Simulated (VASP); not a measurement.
# Ta3N5: GW quasiparticle gap, part 3 of 5

How does the gap of Ta3N5 change from the starting functional to GW? The cell has space group Cmcm. The start is a cell from a database of measured crystal structures.

VASP 6.6.1, plane waves and PAW; the level of theory is named at each step.

So far, gap on the k-mesh (eV): step 3 (empty bands) 1.59.

## (4) evGW0

This step: evGW0 on r2SCAN; plane waves and PAW (Ta_sv_GW, N_GW) (VASP 6.6.1).

The lowest NBANDSGW levels in G are updated for four passes while W stays fixed, so the result depends less on the starting levels.

INCAR

```
SYSTEM = Ta3N5
PREC = Accurate
ENCUT = 450
ISMEAR = 0
SIGMA = 0.01
LREAL = .FALSE.
METAGGA = R2SCAN
LASPH = .TRUE.
NBANDS = 768
ALGO = EVGW0
NELMGW = 4
ENCUTGW = 140
NOMEGA = 48
PRECFOCK = Fast
NBANDSGW = 80
LWAVE = .FALSE.
LCHARG = .FALSE.
```

POSCAR

```
Ta3N5
1.0
    1.9431000000     -5.1059000000      0.0000000000
    1.9431000000      5.1059000000      0.0000000000
    0.0000000000      0.0000000000     10.2624000000
Ta N
6 10
Direct
    0.8029000000      0.1971000000      0.2500000000
    0.1971000000      0.8029000000      0.7500000000
    0.8654500000      0.1345500000      0.5590600000
    0.1345500000      0.8654500000      0.0590600000
    0.1345500000      0.8654500000      0.4409400000
    0.8654500000      0.1345500000      0.9409400000
    0.2367800000      0.7632200000      0.2500000000
    0.7632200000      0.2367800000      0.7500000000
    0.9529900000      0.0470100000      0.1194900000
    0.0470100000      0.9529900000      0.6194900000
    0.0470100000      0.9529900000      0.8805100000
    0.9529900000      0.0470100000      0.3805100000
    0.6913800000      0.3086200000      0.0737800000
    0.3086200000      0.6913800000      0.5737800000
    0.3086200000      0.6913800000      0.9262200000
    0.6913800000      0.3086200000      0.4262200000
```

KPOINTS

```
Automatic mesh
0
Gamma
4 4 1
0 0 0
```

PAW data sets: Ta_sv_GW and N_GW (PBE family, release 64).

Started as:

```bash
> mpirun -np 16 vasp_std
```

What it wrote:

```text
[banner, memory and clock lines left out]
running   16 mpi-ranks, on    1 nodes
 distrk:  each k-point on   16 cores,    1 groups
 distr:  one band on    1 cores,   16 groups

 POSCAR found type information on POSCAR TaN
 POSCAR found :  2 types and      16 ions
 [... a notice as in an earlier step ...]

 [... a notice as in an earlier step ...]

|                                                                             |
|           W    W    AA    RRRRR   N    N  II  N    N   GGGG   !!!           |
|           W    W   A  A   R    R  NN   N  II  NN   N  G    G  !!!           |
|           W    W  A    A  R    R  N N  N  II  N N  N  G       !!!           |
|           W WW W  AAAAAA  RRRRR   N  N N  II  N  N N  G  GGG   !            |
|           WW  WW  A    A  R   R   N   NN  II  N   NN  G    G                |
|           W    W  A    A  R    R  N    N  II  N    N   GGGG   !!!           |
|                                                                             |
|     The default for ENCUTGWSOFT is different in this version of VASP.       |
|     please manually set ENCUTGWSOFT =140 in the INCAR file.                 |
|                                                                             |

 LDA part: xc-table for (None), standard interpolation
 found WAVECAR, reading the header
 POSCAR, INCAR and KPOINTS ok, starting setup
 FFT: planning ... GRIDC
 FFT: planning ... GRID_SOFT
 FFT: planning ... GRID
 reading WAVECAR
 the WAVECAR file was read successfully
 initial charge from wavefunction
 available memory per node:     28.68 GB, setting MAXMEM to     29369

 The Fermi energy was updated, please check that it is located mid-gap
 values below the HOMO (VB) or above the LUMO (CB) will cause erroneous energies
 E-fermi :   7.1169

 calculate exact exchange contribution
 the WAVEDER file was read successfully
|                                                                             |
|           W    W    AA    RRRRR   N    N  II  N    N   GGGG   !!!           |
|           W    W   A  A   R    R  NN   N  II  NN   N  G    G  !!!           |
|           W    W  A    A  R    R  N N  N  II  N N  N  G       !!!           |
|           W WW W  AAAAAA  RRRRR   N  N N  II  N  N N  G  GGG   !            |
|           WW  WW  A    A  R   R   N   NN  II  N   NN  G    G                |
|           W    W  A    A  R    R  N    N  II  N    N   GGGG   !!!           |
|                                                                             |
|     Automatic setting of frequency mesh for GW failed. Frequency mesh       |
|     properly not suitable for determining QP energies. Consider             |
|     increasing number of kpoints.                                           |
|                                                                             |

energies w=
    0.000    0.000    1.053    0.000    2.101    0.000    3.140    0.000
    4.168    0.000    5.181    0.000    6.177    0.000    7.155    0.000
    8.114    0.000    9.056    0.000    9.981    0.000   10.890    0.000
   11.787    0.000   12.673    0.000   13.552    0.000   14.426    0.000
   15.299    0.000   16.175    0.000   17.057    0.000   17.950    0.000
   18.858    0.000   19.786    0.000   20.741    0.000   21.727    0.000
   22.753    0.000   23.828    0.000   24.959    0.000   26.159    0.000
   27.440    0.000   28.819    0.000   30.317    0.000   31.954    0.000
   33.763    0.000   35.782    0.000   38.058    0.000   40.656    0.000
   43.659    0.000   47.184    0.000   51.392    0.000   56.513    0.000
   62.893    0.000   71.068    0.000   81.919    0.000   97.008    0.000
  119.380    0.000  155.873    0.000  225.738    0.000  412.100    0.000
 responsefunction array rank=     800
 LDA part: xc-table for (None), standard interpolation

 min. memory requirement per mpi rank    744.8 MB, per node  11917.1 MB

 allocating   3 responsefunctions rank=   800
 shmem allocating  48 responsefunctions rank=   800
 response function shared by NCSHMEM nodes    1
 Doing            3  frequencies on each core in blocks of           48
NQ=   1    0.0000    0.0000    0.0000,
|.........|.........|.........|.........|.........|.........|.........|.........
 performed       2301000 updates of chi_q(r,r)
[... 22 lines left out ...]
|.........|.........|.........|.........|.........|.........|.........|.........
 performed      19795000 updates of chi_q(r,r)
 total number of BLAS operations      92875.90 Gflops
 resolving degeneracies of screened two electron integrals

 calculate QP shifts <psi_nk| G(iteration)W_0 |psi_nk>: iteration 1
 allocating   3 responsefunctions rank=   800
 shmem allocating  48 responsefunctions rank=   800
 response function shared by NCSHMEM nodes    1
 Doing            3  frequencies on each core in blocks of           48
NQ=   1    0.0000    0.0000    0.0000,
|.........|.........|.........|.........|.........|.........|.........|.........
 performed       2301000 updates of chi_q(r,r)
[... 5 lines left out ...]
NQ=   3    0.5000   -0.0000    0.0000,
|.........|.........|.........|.........|.........|.........|.........|.........
 performed       8378000 updates of chi_q(r,r)
 total number of BLAS operations      39861.47 Gflops
NQ=   4    0.2500    0.2500    0.0000,
|.........|.........|.........|.........|.........|.........|.........|.........
 performed      11171000 updates of chi_q(r,r)
 total number of BLAS operations      52905.78 Gflops
NQ=   5    0.5000    0.2500    0.0000,
|.........|.........|.........|.........|.........|.........|.........|.........
 performed      14578000 updates of chi_q(r,r)
 total number of BLAS operations      68819.07 Gflops
NQ=   6   -0.2500    0.2500    0.0000,
|.........|.........|.........|.........|.........|.........|.........|.........
 performed      17494000 updates of chi_q(r,r)
 total number of BLAS operations      82294.95 Gflops
NQ=   7    0.5000    0.5000    0.0000,
|.........|.........|.........|.........|.........|.........|.........|.........
 performed      19795000 updates of chi_q(r,r)
 total number of BLAS operations      92875.90 Gflops
 resolving degeneracies of screened two electron integrals

 calculate QP shifts <psi_nk| G(iteration)W_0 |psi_nk>: iteration 2
 allocating   3 responsefunctions rank=   800
 shmem allocating  48 responsefunctions rank=   800
 response function shared by NCSHMEM nodes    1
 Doing            3  frequencies on each core in blocks of           48
NQ=   1    0.0000    0.0000    0.0000,
|.........|.........|.........|.........|.........|.........|.........|.........
 performed       2301000 updates of chi_q(r,r)
 total number of BLAS operations      11464.11 Gflops
NQ=   2    0.2500   -0.0000    0.0000,
|.........|.........|.........|.........|.........|.........|.........|.........
 performed       5708000 updates of chi_q(r,r)
 total number of BLAS operations      27128.43 Gflops
NQ=   3    0.5000   -0.0000    0.0000,
|.........|.........|.........|.........|.........|.........|.........|.........
 performed       8378000 updates of chi_q(r,r)
 total number of BLAS operations      39861.47 Gflops
NQ=   4    0.2500    0.2500    0.0000,
|.........|.........|.........|.........|.........|.........|.........|.........
 performed      11171000 updates of chi_q(r,r)
 total number of BLAS operations      52905.78 Gflops
NQ=   5    0.5000    0.2500    0.0000,
|.........|.........|.........|.........|.........|.........|.........|.........
 performed      14578000 updates of chi_q(r,r)
 total number of BLAS operations      68819.07 Gflops
NQ=   6   -0.2500    0.2500    0.0000,
|.........|.........|.........|.........|.........|.........|.........|.........
 performed      17494000 updates of chi_q(r,r)
 total number of BLAS operations      82294.95 Gflops
NQ=   7    0.5000    0.5000    0.0000,
|.........|.........|.........|.........|.........|.........|.........|.........
 performed      19795000 updates of chi_q(r,r)
 total number of BLAS operations      92875.90 Gflops
 resolving degeneracies of screened two electron integrals

 calculate QP shifts <psi_nk| G(iteration)W_0 |psi_nk>: iteration 3
 allocating   3 responsefunctions rank=   800
 shmem allocating  48 responsefunctions rank=   800
 response function shared by NCSHMEM nodes    1
 Doing            3  frequencies on each core in blocks of           48
NQ=   1    0.0000    0.0000    0.0000,
|.........|.........|.........|.........|.........|.........|.........|.........
 performed       2301000 updates of chi_q(r,r)
 total number of BLAS operations      11464.11 Gflops
NQ=   2    0.2500   -0.0000    0.0000,
|.........|.........|.........|.........|.........|.........|.........|.........
 performed       5708000 updates of chi_q(r,r)
 total number of BLAS operations      27128.43 Gflops
NQ=   3    0.5000   -0.0000    0.0000,
|.........|.........|.........|.........|.........|.........|.........|.........
 performed       8378000 updates of chi_q(r,r)
 total number of BLAS operations      39861.47 Gflops
NQ=   4    0.2500    0.2500    0.0000,
|.........|.........|.........|.........|.........|.........|.........|.........
 performed      11171000 updates of chi_q(r,r)
 total number of BLAS operations      52905.78 Gflops
NQ=   5    0.5000    0.2500    0.0000,
|.........|.........|.........|.........|.........|.........|.........|.........
 performed      14578000 updates of chi_q(r,r)
 total number of BLAS operations      68819.07 Gflops
NQ=   6   -0.2500    0.2500    0.0000,
|.........|.........|.........|.........|.........|.........|.........|.........
 performed      17494000 updates of chi_q(r,r)
 total number of BLAS operations      82294.95 Gflops
NQ=   7    0.5000    0.5000    0.0000,
|.........|.........|.........|.........|.........|.........|.........|.........
 performed      19795000 updates of chi_q(r,r)
 total number of BLAS operations      92875.90 Gflops
 resolving degeneracies of screened two electron integrals

 calculate QP shifts <psi_nk| G(iteration)W_0 |psi_nk>: iteration 4
 entering main loop
```

Run time: 30 min. Hardware: 16 MPI ranks of Intel Xeon Platinum 8259CL at 2.50GHz (Skylake/Cascade Lake), shared host; peak memory 13 GiB.

Parts of OUTCAR (step 4):

```text
 Found      7 irreducible k-points:

   k-points           NKPTS =      7   k-points in BZ     NKDIM =     16   number of bands    NBANDS=    768

   NELECT =     128.0000    total number of electrons

 E-fermi :   7.1169

 QP shifts <psi_nk| G(iteration)W_0 |psi_nk>: iteration 1
 for sc-GW calculations column KS-energies equals QP-energies in previous step
 and V_xc(KS)=  KS-energies - (<T + V_ion + V_H > + <T+V_H+V_ion>^1  + <V_x>^1)
 k-point   1 :       0.0000    0.0000    0.0000
  band No.  KS-energies  QP-energies   sigma(KS)   V_xc(KS)     V^pw_x(r,r')   Z            occupation Imag(sigma)
    ...
     61       5.4921       5.4305     -17.0225     -16.9420     -19.8028       0.7659       2.0000       0.3206
     62       5.7879       5.7442     -17.4404     -17.3836     -20.2834       0.7677       2.0000       0.3226
     63       6.0297       6.0508     -17.9403     -17.9676     -20.8838       0.7730       2.0000       0.3086
     64       6.3240       6.2678     -17.7146     -17.6417     -20.3109       0.7694       2.0000       0.2939
     65       8.1435       8.6712     -13.9467     -14.6129      -9.4921       0.7921       0.0000      -0.3083
     66       8.4364       8.9877     -14.2573     -14.9549      -9.9848       0.7903       0.0000      -0.3002
     67       8.8229       9.4030     -14.0802     -14.8149      -9.6374       0.7897       0.0000      -0.3232
     68       9.1623       9.7463     -13.9774     -14.7218      -9.1331       0.7846       0.0000      -0.3655
    ...

 k-point   2 :       0.2500   -0.0000    0.0000
  band No.  KS-energies  QP-energies   sigma(KS)   V_xc(KS)     V^pw_x(r,r')   Z            occupation Imag(sigma)
    ...
     61       5.4059       5.3404     -17.0591     -16.9737     -19.9086       0.7677       2.0000       0.3308
     62       5.5724       5.4848     -16.8832     -16.7692     -19.4306       0.7673       2.0000       0.3095
     63       5.7103       5.6829     -17.1599     -17.1243     -19.8967       0.7688       2.0000       0.3132
     64       6.2323       6.2155     -17.5029     -17.4811     -20.1905       0.7691       2.0000       0.3010
     65       8.6482       9.2181     -14.0168     -14.7369      -9.6321       0.7914       0.0000      -0.3123
     66       9.2519       9.8353     -14.4452     -15.1883     -10.0555       0.7851       0.0000      -0.3289
     67       9.3965       9.9607     -13.6864     -14.3992      -9.1691       0.7915       0.0000      -0.3385
     68       9.5798      10.2204     -14.5113     -15.3277      -9.9407       0.7846       0.0000      -0.3502
    ...

 k-point   3 :       0.5000   -0.0000    0.0000
  band No.  KS-energies  QP-energies   sigma(KS)   V_xc(KS)     V^pw_x(r,r')   Z            occupation Imag(sigma)
    ...
     61       5.2406       5.1102     -16.4414     -16.2712     -19.2389       0.7657       2.0000       0.3367
     62       5.2846       5.1599     -16.3161     -16.1528     -19.0092       0.7635       2.0000       0.3392
     63       5.7610       5.7097     -17.0392     -16.9725     -19.6887       0.7683       2.0000       0.3130
     64       5.9378       5.9310     -17.2586     -17.2498     -19.9508       0.7691       2.0000       0.3037
     65       8.4485       8.9971     -13.8631     -14.5544      -9.5933       0.7935       0.0000      -0.2979
     66       8.4953       9.0105     -13.3762     -14.0230      -9.0879       0.7966       0.0000      -0.2992
     67       9.3318       9.9740     -14.2984     -15.1122      -9.6765       0.7892       0.0000      -0.3397
     68       9.6545      10.2780     -14.2115     -15.0040      -9.4428       0.7868       0.0000      -0.3617
    ...

 QP shifts <psi_nk| G(iteration)W_0 |psi_nk>: iteration 2
 k-point   1 :       0.0000    0.0000    0.0000
  band No. old QP-enery  QP-energies   sigma(KS)   T+V_ion+V_H  V^pw_x(r,r')   Z            occupation Imag(sigma)
    ...
     61       5.4305       5.4130     -17.0263      22.4341     -19.8028       0.7675       2.0000       0.3186
     62       5.7442       5.7281     -17.4482      23.1715     -20.2834       0.7700       2.0000       0.3204
     63       6.0508       6.0374     -17.9638      23.9973     -20.8838       0.7747       2.0000       0.3041
     64       6.2678       6.2551     -17.7144      23.9656     -20.3109       0.7712       2.0000       0.2936
     65       8.6712       8.7505     -13.9852      22.7564      -9.4921       0.7933       0.0000      -0.3118
     66       8.9877       9.0662     -14.3044      23.3913      -9.9848       0.7915       0.0000      -0.3052
     67       9.4030       9.4888     -14.1263      23.6377      -9.6374       0.7910       0.0000      -0.3277
     68       9.7463       9.8353     -14.0244      23.8841      -9.1331       0.7851       0.0000      -0.3710
    ...

 QP shifts <psi_nk| G(iteration)W_0 |psi_nk>: iteration 3
 k-point   1 :       0.0000    0.0000    0.0000
  band No. old QP-enery  QP-energies   sigma(KS)   T+V_ion+V_H  V^pw_x(r,r')   Z            occupation Imag(sigma)
    ...
     61       5.4130       5.4093     -17.0259      22.4341     -19.8028       0.7686       2.0000       0.3186
     62       5.7281       5.7244     -17.4482      23.1715     -20.2834       0.7702       2.0000       0.3204
     63       6.0374       6.0336     -17.9647      23.9973     -20.8838       0.7750       2.0000       0.3039
     64       6.2551       6.2521     -17.7144      23.9656     -20.3109       0.7714       2.0000       0.2936
     65       8.7505       8.7619     -13.9915      22.7564      -9.4921       0.7935       0.0000      -0.3125
     66       9.0662       9.0768     -14.3118      23.3913      -9.9848       0.7916       0.0000      -0.3060
     67       9.4888       9.5005     -14.1342      23.6377      -9.6374       0.7908       0.0000      -0.3287
     68       9.8353       9.8476     -14.0332      23.8841      -9.1331       0.7850       0.0000      -0.3723
    ...

 QP shifts <psi_nk| G(iteration)W_0 |psi_nk>: iteration 4
 k-point   1 :       0.0000    0.0000    0.0000
  band No. old QP-enery  QP-energies   sigma(KS)   T+V_ion+V_H  V^pw_x(r,r')   Z            occupation Imag(sigma)
    ...
     61       5.4093       5.4085     -17.0258      22.4341     -19.8028       0.7687       2.0000       0.3186
     62       5.7244       5.7236     -17.4481      23.1715     -20.2834       0.7702       2.0000       0.3204
     63       6.0336       6.0328     -17.9647      23.9973     -20.8838       0.7751       2.0000       0.3039
     64       6.2521       6.2514     -17.7144      23.9656     -20.3109       0.7714       2.0000       0.2936
     65       8.7619       8.7628     -13.9934      22.7564      -9.4921       0.7935       0.0000      -0.3128
     66       9.0768       9.0779     -14.3131      23.3913      -9.9848       0.7916       0.0000      -0.3062
     67       9.5005       9.5021     -14.1352      23.6377      -9.6374       0.7909       0.0000      -0.3288
     68       9.8476       9.8492     -14.0345      23.8841      -9.1331       0.7850       0.0000      -0.3725
    ...

[... 8 parts as in an earlier step ...]

[... 22 further parts left out ...]
```

This step gave:

```
quasiparticle gap on the mesh                 : 2.242 eV
smallest direct quasiparticle gap on the mesh : 2.486 eV
gap of the starting orbitals on the mesh      : 1.586 eV
```

QP gap by iteration, by row:

| iteration | gap (eV) | direct gap (eV) |
| --- | --- | --- |
| 1 | 2.136 | 2.378 |
| 2 | 2.226 | 2.47 |
| 3 | 2.24 | 2.484 |
| 4 | 2.242 | 2.486 |

GW takes the gap from 1.586 to 2.242 eV. The mesh misses a band edge: at the starting level the path gave a gap 0.04 eV smaller. Spin-orbit coupling is left out. The value holds for 768 bands, ENCUTGW = 140 eV and this mesh, and isn't shown to be converged in them. VASP warns that the automatic setting of its frequency mesh failed and advises more k points, so the value is in doubt.

## Going back to the frequency grid

The log of the run of step 4 holds a warning that should have been acted on:

```text
|     Automatic setting of frequency mesh for GW failed. Frequency mesh       |
|     properly not suitable for determining QP energies. Consider             |
|     increasing number of kpoints.                                           |
```

NOMEGA = 48 has to cover frequencies up to 412 eV, and near 10 eV its points are 0.91 eV apart. Its first step, 1.05 eV, is too large beside a starting gap of 1.59 eV. The warning suggests more k points, but the grid itself can be refined on the same mesh. A coarse grid also brings a wide broadening, because the default CSHIFT goes as OMEGAMAX/NOMEGA, and that shifts the quasiparticle levels.

The rerun takes more frequencies, sets the end of the grid's dense part (OMEGAMAX), and fixes CSHIFT so that grid and broadening can be tested one at a time. After a fresh ground state and empty bands, the GW step runs with these changes:

```diff
-NOMEGA = 48
+NOMEGA = 384
+MAXMEM = 1400
+OMEGAMAX = 30
+CSHIFT = 0.2
```

MAXMEM only caps each rank's memory. Started by `mpirun -np 32 vasp_std`, it gives these band edges in OUTCAR:

```text
 k-point   1 :       0.0000    0.0000    0.0000
  band No. old QP-enery  QP-energies   sigma(KS)   T+V_ion+V_H  V^pw_x(r,r')   Z            occupation Imag(sigma)
    ...
     64       6.3697       6.3707     -17.5947      23.9656     -20.3109       0.7583       2.0000       0.0357
    ...
 k-point   7 :       0.5000    0.5000    0.0000
  band No. old QP-enery  QP-energies   sigma(KS)   T+V_ion+V_H  V^pw_x(r,r')   Z            occupation Imag(sigma)
    ...
     65       8.3694       8.3720     -13.8594      22.2321      -9.2561       0.7841       0.0000      -0.0431
```

All runs of the test:

| run | NOMEGA | OMEGAMAX (eV) | CSHIFT (eV) | spacing near 10 eV (eV) | grid warning | gap (eV) | wall time |
| --- | --- | --- | --- | --- | --- | --- | --- |
| first run | 48 | default | default | 0.91 | yes | 2.242 | 30 min |
| the same again | 48 | default | default | 0.91 | yes | 2.243 | 23 min |
| test | 192 | 30 | 0.4 | 0.31 | no | 2.023 | 41 min |
| test | 192 | 30 | 0.2 | 0.31 | no | 2.001 | 53 min |
| rerun | 384 | 30 | 0.2 | 0.15 | no | 2.001 | 54 min |

Doubling the grid from 192 to 384 points moves the gap by under 1 meV, and the warning is gone. Halving the broadening from 0.4 to 0.2 eV moves it by 22 meV. So the frequency integration is now good to about 0.02 eV. The first run was on 16 MPI ranks of Intel Xeon Platinum 8259CL at 2.50GHz (Skylake/Cascade Lake), shared host. The new runs used another build of VASP 6.6.1, on 32 MPI ranks of AMD EPYC (Zen 4) in a virtual machine, shared host.

The quasiparticle gap on this mesh is 2.00 eV, not 2.24 eV: the first grid put it 0.24 eV (12 %) too high. The GW correction to the starting gap is +0.42 eV in place of +0.66 eV. The smallest direct gap goes from 2.49 to 2.25 eV. Any other number above that rests on the quasiparticle levels is still that of the coarse grid. Convergence in the bands, the response cutoff and the k mesh is a separate matter, which this test doesn't settle.

[end of part 3 of 5]

[Lines on the potential files, build, host, timing and source positions are cut from VASP's logs without a mark.]

[Logs are printed without paths, hosts, clocks, repeated set-up lines and the standing remarks that a program may print on its own settings, such as how far it seeks lower states.]

[Hosts, paths, dates, database ids (printed as entryN), source tags and the programs' standing remarks are cut or masked in the printed files.]

[Pressures printed for these runs are not shown converged in the cutoff: they can be off by several GPa and have the wrong sign.]
